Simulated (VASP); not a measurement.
# TiNbTe3 (Pm-3m) in VASP: a series of runs

The runs below take TiNbTe3 through relaxation of cell and atoms, single point, with PBE.

All numbers are computed with VASP 6.6.1; they aren't measurements. Logs are shortened: lines on timing, memory, paths and dates and some standing lists are left out, and cuts for length are marked.

### 1 The cell of the first run

Symmetry: Pm-3m, No. 221, cubic system. Conventional cell: a = 5.164 Å, b = 5.164 Å, c = 5.164 Å, α = 90.00°, β = 90.00°, γ = 90.00°. Ti (site symmetry m-3m) has 6 Te at 2.58 Å within 3.4 Å. Nb (site symmetry m-3m) has 12 Te at 3.65 Å and 8 Ti at 4.47 Å within 4.8 Å. Te (site symmetry 4/mmm) has 2 Ti at 2.58 Å within 3.4 Å.

The cell was generated, and may not be a known phase.

### 2 Relaxation of cell and atoms, PBE

INCAR

```
SYSTEM = TiNbTe3
PREC = Accurate ; ENCUT = 500
EDIFF = 1E-7 ; ISMEAR = 0
SIGMA = 0.2 ; LREAL = .False.
LASPH = .True. ; NELM = 120
ALGO = Normal ; ISIF = 3
LWAVE = .False. ; LCHARG = .False.
GGA = PE ; IBRION = 2
NSW = 36 ; EDIFFG = -0.08
GGA_COMPAT = .False. ; NELMIN = 4
```

KPOINTS

```
Automatic mesh
0
Gamma
  3 3 3
  0 0 0
```

POSCAR

```
TiNbTe3
1.0
    5.1639298700      0.0000000000      0.0000000000
    0.0000000000      5.1639298700      0.0000000000
    0.0000000000      0.0000000000      5.1639298700
Ti Nb Te
1 1 3
Direct
    0.5000000000      0.5000000000      0.5000000000
    0.0000000000      0.0000000000      0.0000000000
    0.0000000000      0.5000000000      0.5000000000
    0.5000000000      0.0000000000      0.5000000000
    0.5000000000      0.5000000000      0.0000000000
```

Potentials or basis: VASP PAW PBE potentials, release 64 (Ti_sv, Nb_sv, Te).

Launch:

```sh
$ cat potpaw_PBE.64/Ti_sv/POTCAR potpaw_PBE.64/Nb_sv/POTCAR potpaw_PBE.64/Te/POTCAR > POTCAR
$ mpirun -np 1 vasp_std > vasp.out
```

OUTCAR:

```text
SYSTEM = TiNbTe3
   PREC = Accurate
   ENCUT = 500
   EDIFF = 1E-7
   ISMEAR = 0
   LREAL = .False.
   LASPH = .True.
   NELM = 120
   ISIF = 3
   GGA = PE
   IBRION = 2
   NSW = 36
   EDIFFG = -0.08
   NELMIN = 4

 ion  position               nearest neighbor table
   1  0.500  0.500  0.500-   3 2.58   4 2.58   5 2.58   5 2.58   4 2.58   3 2.58
   2  0.000  0.000  0.000-
   3  0.000  0.500  0.500-   1 2.58   1 2.58   5 3.65   5 3.65   4 3.65   4 3.65   4 3.65   5 3.65
                             5 3.65   4 3.65
   4  0.500  0.000  0.500-   1 2.58   1 2.58   5 3.65   5 3.65   3 3.65   3 3.65   5 3.65   5 3.65
                             3 3.65   3 3.65
   5  0.500  0.500  0.000-   1 2.58   1 2.58   4 3.65   3 3.65   3 3.65   4 3.65   4 3.65   4 3.65
                             3 3.65   3 3.65

  LATTYP: Found a simple cubic cell.
 ALAT       =     5.1639298700

  Lattice vectors:

 A1 = (   5.1639298700,   0.0000000000,   0.0000000000)
 A2 = (   0.0000000000,   5.1639298700,   0.0000000000)
 A3 = (   0.0000000000,   0.0000000000,   5.1639298700)

Analysis of symmetry for initial positions (statically):
=====================================================================
 Subroutine PRICEL returns:
 Original cell was already a primitive cell.

 Routine SETGRP: Setting up the symmetry group for a
 simple cubic supercell.

 Subroutine GETGRP returns: Found 48 space group operations
 (whereof 48 operations were pure point group operations)
 out of a pool of 48 trial point group operations.

The static configuration has the point symmetry O_h .

Analysis of symmetry for dynamics (positions and initial velocities):
=====================================================================
 Subroutine PRICEL returns:
 Original cell was already a primitive cell.

 Routine SETGRP: Setting up the symmetry group for a
 simple cubic supercell.

 Subroutine GETGRP returns: Found 48 space group operations
 (whereof 48 operations were pure point group operations)
 out of a pool of 48 trial point group operations.

The dynamic configuration has the point symmetry O_h .

 Subroutine INISYM returns: Found 48 space group operations
 (whereof 48 operations are pure point group operations),
 and found     1 'primitive' translations

----------------------------------------------------------------------------------------

                                     Primitive cell

  volume of cell :     137.7022

  direct lattice vectors                    reciprocal lattice vectors
     5.163929870  0.000000000  0.000000000     0.193650965  0.000000000  0.000000000
     0.000000000  5.163929870  0.000000000     0.000000000  0.193650965  0.000000000
     0.000000000  0.000000000  5.163929870     0.000000000  0.000000000  0.193650965

  length of vectors
     5.163929870  5.163929870  5.163929870     0.193650965  0.193650965  0.193650965

  position of ions in fractional coordinates (direct lattice)
     0.500000000  0.500000000  0.500000000
     0.000000000  0.000000000  0.000000000
     0.000000000  0.500000000  0.500000000
     0.500000000  0.000000000  0.500000000
     0.500000000  0.500000000  0.000000000

  ion indices of the primitive-cell ions
   primitive index   ion index
                 1           1
                 2           2
                 3           3
                 4           4
                 5           5

----------------------------------------------------------------------------------------

 KPOINTS: Automatic mesh

Automatic generation of k-mesh.
 Grid dimensions read from file:
 generate k-points for:    3    3    3

 Generating k-lattice:

  Cartesian coordinates                     Fractional coordinates (reciprocal lattice)
     0.064550322  0.000000000  0.000000000     0.333333333  0.000000000  0.000000000
     0.000000000  0.064550322  0.000000000     0.000000000  0.333333333  0.000000000
     0.000000000  0.000000000  0.064550322     0.000000000  0.000000000  0.333333333

  Length of vectors
     0.064550322  0.064550322  0.064550322

  Shift w.r.t. Gamma in fractional coordinates (k-lattice)
     0.000000000  0.000000000  0.000000000

 Subroutine IBZKPT returns following result:
 ===========================================

 Found      4 irreducible k-points:

 Following reciprocal coordinates:
            Coordinates               Weight
  0.000000  0.000000  0.000000      1.000000
  0.333333  0.000000  0.000000      6.000000
  0.333333  0.333333  0.000000     12.000000
  0.333333  0.333333  0.333333      8.000000
   k-points           NKPTS =      4   k-points in BZ     NKDIM =      4   number of bands    NBANDS=     25
   number of dos      NEDOS =    301   number of ions     NIONS =      5
   total plane-waves  NPLWV =  64000
   dimension x,y,z NGX =    40 NGY =   40 NGZ =   40
   dimension x,y,z NGXF=    80 NGYF=   80 NGZF=   80
   ions per type =               1   1   3
   NGX,Y,Z   is equivalent  to a cutoff of  12.88, 12.88, 12.88 a.u.
   NGXF,Y,Z  is equivalent  to a cutoff of  25.75, 25.75, 25.75 a.u.
 SYSTEM =  TiNbTe3
   PREC   = accura    normal or accurate (medium, high low for compatibility)
   ISTART =      0    job   : 0-new  1-cont  2-samecut
   ICHARG =      2    charge: 1-file 2-atom 10-const
   ISPIN  =      1    spin polarized calculation?
   LNONCOLLINEAR =      F non collinear calculations
   LSORBIT =      F    spin-orbit coupling
   LASPH  =      T    aspherical Exc in radial PAW
   ENCUT  =  500.0 eV  36.75 Ry    6.06 a.u.   9.42  9.42  9.42*2*pi/ulx,y,z
   NELM   =    120;   NELMIN=  4; NELMDL= -5     # of ELM steps
   EDIFF  = 0.1E-06   stopping-criterion for ELM
   LREAL  =      F    real-space projection
   EDIFFG = -.8E-01   stopping-criterion for IOM
   NSW    =     36    number of steps for IOM
   IBRION =      2    ionic relax: 0-MD 1-quasi-New 2-CG
   NFREE  =      1    steps in history (QN), initial steepest desc. (CG)
   ISIF   =      3    stress and relaxation
   ISYM   =      2    0-nonsym 1-usesym 2-fastsym
   POTIM  = 0.5000    time-step for ionic-motion
   TEBEG  =    0.0;   TEEND  =   0.0 temperature during run
   PSTRESS=    0.0 pullay stress
   NELECT =      43.0000    total number of electrons
   NUPDOWN=      -1.0000    fix difference up-down
   EMIN   =  10.00;   EMAX   =-10.00  energy-range for DOS
   EFERMI =   0.00;   METHOD = LEGACY
   ISMEAR =     0;   SIGMA  =   0.20  broadening in eV -4-tet -1-fermi 0-gaus
   EFERMI_NEDOS =   21; number of points for ismear=-14 and -15
   IALGO  =     38    algorithm
   IMIX   =      4    mixing-type and parameters
     AMIX     =   0.40;   BMIX     =  1.00
     AMIX_MAG =   1.60;   BMIX_MAG =  1.00
  volume/ion in A,a.u.               =      27.54       185.85
  Fermi-wavevector in a.u.,A,eV,Ry     =   1.110667  2.098857 16.783900  1.233582
  Thomas-Fermi vector in A             =   2.247222
   LORBIT       =      0    0 simple, 1 ext, 2 COOP (PROOUT), +10 PAW based schemes
   GGA     = PE    functional components
   LHFCALC =     F    Hartree Fock is set to
   AEXX    =    0.0000 exact exchange contribution
   IVDW    =     0    specifies the selected vdW correction
   LEPSILON=     F    determine dielectric tensor
   LRPA    =     F    only Hartree local field effects (RPA)
 conjugate gradient relaxation of ions
 non-spin polarized calculation
 Gauss-broadening in eV      SIGMA  =   0.20
  energy-cutoff  :      500.00
  volume of cell :      137.70
 maximum number of plane-waves:      3509
 NGX is ok and might be reduce to    40

--------------------------------------- Ionic step        1  -------------------------------------------

 number of electron      42.9999999 magnetization

 Free energy of the ion-electron system (eV)
  ---------------------------------------------------
  ext. energy  EPLUGINS =         0.00000000
  ---------------------------------------------------
  free energy    TOTEN  =       -24.02430676 eV

  energy without entropy =      -23.77813660  energy(sigma->0) =      -23.90122168

------------------------ aborting loop because EDIFF is reached ----------------------------------------

  FORCE on cell =-STRESS in cart. coord.  units (eV):
  Direction    XX          YY          ZZ          XY          YZ          ZX
  --------------------------------------------------------------------------------------
  -------------------------------------------------------------------------------------
  Total        1.8821636      1.8821636      1.8821636     -0.0000000     -0.0000000      0.0000000
  in kB       21.8991341     21.8991341     21.8991341     -0.0000000     -0.0000000      0.0000000
  external PRESSURE =      21.8991341 kB  Pullay stress =       0.0000000 kB

 VOLUME and BASIS-vectors are now :
 -----------------------------------------------------------------------------
  energy-cutoff  :      500.00
  volume of cell :      137.70
      direct lattice vectors                 reciprocal lattice vectors
     5.163929870  0.000000000  0.000000000     0.193650965  0.000000000  0.000000000
     0.000000000  5.163929870  0.000000000     0.000000000  0.193650965  0.000000000
     0.000000000  0.000000000  5.163929870     0.000000000  0.000000000  0.193650965

 POSITION                                       TOTAL-FORCE (eV/Angst)
 -----------------------------------------------------------------------------------
      2.58196      2.58196      2.58196         0.000000      0.000000      0.000000
      0.00000      0.00000      0.00000         0.000000      0.000000      0.000000
      0.00000      2.58196      2.58196         0.000000      0.000000      0.000000
      2.58196      0.00000      2.58196         0.000000      0.000000      0.000000
      2.58196      2.58196      0.00000         0.000000      0.000000      0.000000
 -----------------------------------------------------------------------------------
    total drift:                               -0.000000      0.000000     -0.000000

  FREE ENERGIE OF THE ION-ELECTRON SYSTEM (eV)
  ---------------------------------------------------
  free  energy   TOTEN  =       -24.0243067614 eV
[... 26 lines left out ...]
 POSITION                                       TOTAL-FORCE (eV/Angst)
 -----------------------------------------------------------------------------------
      2.62885      2.62885      2.62885         0.000000      0.000000     -0.000000
      0.00000      0.00000      0.00000         0.000000      0.000000      0.000000
     -0.00000      2.62885      2.62885         0.000000     -0.000000      0.000000
      2.62885     -0.00000      2.62885         0.000000     -0.000000      0.000000
      2.62885      2.62885      0.00000        -0.000000     -0.000000      0.000000
 -----------------------------------------------------------------------------------
    total drift:                                0.000000      0.000000     -0.000000

  FREE ENERGIE OF THE ION-ELECTRON SYSTEM (eV)
  ---------------------------------------------------
  free  energy   TOTEN  =       -24.0492130749 eV

  energy  without entropy=      -23.7925448697  energy(sigma->0) =      -23.92087897

--------------------------------------- Ionic step        3  -------------------------------------------

 number of electron      42.9999995 magnetization

 Free energy of the ion-electron system (eV)
  ---------------------------------------------------
  ext. energy  EPLUGINS =         0.00000000
  ---------------------------------------------------
  free energy    TOTEN  =       -24.05748401 eV

  energy without entropy =      -23.80435259  energy(sigma->0) =      -23.93091830

 E-fermi :   6.8994     XC(G=0):  -9.7712

 val. band max:        6.8891773682   @ k =   0.3333   0.3333   0.3333
 cond. band min:       6.9078313334   @ k =   0.3333   0.0000   0.0000
 fundamental gap:      0.0186539651
 Fermi energy:         6.8993630120

 k-point     1 :       0.0000    0.0000    0.0000
  band No.  band energies     occupation
      1     -50.6171      2.00000
      2     -48.9825      2.00000
      3     -26.9396      2.00000
      4     -26.9396      2.00000
      5     -26.9396      2.00000
      6     -24.9994      2.00000
[... 17 lines left out ...]
     24       6.6966      1.84832
     25       6.6966      1.84832

 k-point     2 :       0.3333    0.0000    0.0000
  band No.  band energies     occupation
      1     -50.6174      2.00000
      2     -48.9826      2.00000
      3     -26.9394      2.00000
      4     -26.9394      2.00000
      5     -26.9375      2.00000
      6     -25.0000      2.00000
[... 86 lines left out ...]
 VOLUME and BASIS-vectors are now :
 -----------------------------------------------------------------------------
  energy-cutoff  :      500.00
  volume of cell :      142.71
      direct lattice vectors                 reciprocal lattice vectors
     5.225833536  0.000000000  0.000000000     0.191357033  0.000000000  0.000000000
    -0.000000000  5.225833536  0.000000000    -0.000000000  0.191357033  0.000000000
    -0.000000000 -0.000000000  5.225833536    -0.000000000 -0.000000000  0.191357033

 POSITION                                       TOTAL-FORCE (eV/Angst)
 -----------------------------------------------------------------------------------
      2.61292      2.61292      2.61292        -0.000000      0.000000      0.000000
      0.00000      0.00000      0.00000         0.000000      0.000000      0.000000
     -0.00000      2.61292      2.61292         0.000000     -0.000000      0.000000
      2.61292     -0.00000      2.61292         0.000000     -0.000000      0.000000
      2.61292      2.61292      0.00000        -0.000000     -0.000000      0.000000
 -----------------------------------------------------------------------------------
    total drift:                               -0.000000      0.000000     -0.000000

  FREE ENERGIE OF THE ION-ELECTRON SYSTEM (eV)
  ---------------------------------------------------
  free  energy   TOTEN  =       -24.0574840144 eV

  energy  without entropy=      -23.8043525949  energy(sigma->0) =      -23.93091830

 reached required accuracy - stopping structural energy minimisation
```

Run time: 1.9 min. Hardware: 1 thread of Intel Xeon 8481C, shared host; peak memory 0.25 GiB.

Results:

```yaml
Free_energy: -24.0575 eV
Relaxed_volume: 28.54 Å³/atom
Relaxed_cell: a = 5.226 Å, b = 5.226 Å, c = 5.226 Å, α = 90.00°, β = 90.00°, γ = 90.00°
Space_group_after_relaxing_to_0.1_Å: Pm-3m (No. 221)
Energy_gained_by_relaxing: 6.6 meV/atom
Ionic_steps: 3
Pressure_after_relaxing: 0.0 GPa
```

Step by step:
| step | energy change (eV) | largest force (eV/Å) | pressure (GPa) | volume (Å³) |
| --- | --- | --- | --- | --- |
| 1 | 0.0000 | 0.0000 | 2.19 | 137.70 |
| 2 | -0.0249 | 0.0000 | -1.00 | 145.34 |
| 3 | -0.0332 | 0.0000 | 0.00 | 142.71 |

Final structure:
```
CELL_PARAMETERS angstrom
5.22583 0.00000 0.00000
0.00000 5.22583 0.00000
0.00000 0.00000 5.22583
ATOMIC_POSITIONS crystal
Ti 0.50000 0.50000 0.50000
Nb 0.00000 0.00000 0.00000
Te 0.00000 0.50000 0.50000
Te 0.50000 0.00000 0.50000
Te 0.50000 0.50000 0.00000
```

Caveat: the k points lie up to 0.40 Å⁻¹ apart in the final cell; the highest band isn't always empty, so the run may have too few bands; spin-orbit coupling is left out, which moves the levels of the heavy elements.

### 3 Single point, PBE

This run uses another cell than the first one, of 31.04 Å³/atom.

INCAR

```
SYSTEM = TiNbTe3
PREC = Accurate
ENCUT = 500
EDIFF = 1E-6
ISMEAR = 0
SIGMA = 0.2
LREAL = .False.
LASPH = .True.
NELM = 120
ALGO = Normal
ISIF = 2
LWAVE = .False.
LCHARG = .False.
GGA = PE
NBANDS = 30
GGA_COMPAT = .False.
```

KPOINTS is that of step 2.

POSCAR

```
TiNbTe3
1.0
    5.3738624956      0.0000000000      0.0000000000
    0.0000000000      5.3738624956      0.0000000000
    0.0000000000      0.0000000000      5.3738624956
Ti Nb Te
1 1 3
Direct
    0.5000000000      0.5000000000      0.5000000000
    0.0000000000      0.0000000000      0.0000000000
    0.5000000000      0.0000000000      0.0000000000
    0.0000000000      0.5000000000      0.0000000000
    0.0000000000      0.0000000000      0.5000000000
```

Potentials or basis: VASP PAW PBE potentials, release 64 (Ti_sv, Nb_sv, Te).

Launch:

```sh
$ cat potpaw_PBE.64/Ti_sv/POTCAR potpaw_PBE.64/Nb_sv/POTCAR potpaw_PBE.64/Te/POTCAR > POTCAR
$ mpirun -np 1 vasp_std > vasp.out
```

Wall time 42 s (1 thread of Intel Xeon (Emerald Rapids), shared host); peak memory 0.25 GiB.

It converged, with:

| Property | Result |
| --- | --- |
| Free energy | -24.3188 eV |
| Pressure | 0.6 GPa |
| Band gap on the k mesh | zero (an odd number of electrons rules out a gap without spin polarisation) |

Levels at points of the mesh, in eV from the Fermi level:
| k point | band 19 | band 20 | band 21 | band 22 | band 23 | band 24 |
| --- | --- | --- | --- | --- | --- | --- |
| (0.00, 0.00, 0.00) | -1.14 | -1.14 | -0.36 | -0.36 | -0.36 | -0.36 |

Caveat: the k points lie up to 0.39 Å⁻¹ apart, too coarse for converged energies and pressures of a metal; spin-orbit coupling is left out, which moves the levels of the heavy elements; an odd number of electrons without spin polarisation forces a metal; a magnetic or distorted state may lie lower.

The gap in the log of VASP goes by the Fermi energy; the results here count the filled bands.

A closer look at the VASP input:

There is a warning in the output of one of the VASP runs behind these results (TiNbTe3, PBE, 3×3×3 mesh):

```
Your highest band is occupied at some k-points! Unless you are
performing a calculation for an insulator or semiconductor, without
unoccupied bands, you have included TOO FEW BANDS!! Please increase
the parameter NBANDS in file INCAR to ensure that the highest band
is unoccupied at all k-points. It is always recommended to include
a few unoccupied bands to accelerate the convergence of
molecular-dynamics runs (even for insulators or semiconductors),
since the presence of unoccupied bands improves wavefunction
prediction and helps to suppress 'band-crossings'.
```

With 25 bands the highest one wasn't always empty. A run without an empty band can't tell whether further states should be occupied, and if they should, its results are off.

The run was repeated with this line in the INCAR, and nothing else changed:

```
NBANDS = 35
```

The warning no longer appears.

|  | first run | second run |
| --- | --- | --- |
| energy per atom, σ → 0 (eV) | -4.7862 | -4.7888 |
| relaxed volume per atom (Å³) | 28.54 | 28.59 |
| relaxed length of the first cell vector (Å) | 5.226 | 5.229 |

With the change the energy per atom falls by 0.0026 eV. As far as this setting goes, the second run's values are the better ones. The other settings and the input cell are as before, and weren't tested.

Both runs used VASP 6.6.1, the later one in a build with local bug fixes that don't change this comparison. The second took 79 s on one core of an Intel Xeon Platinum 8375C, on a shared host.
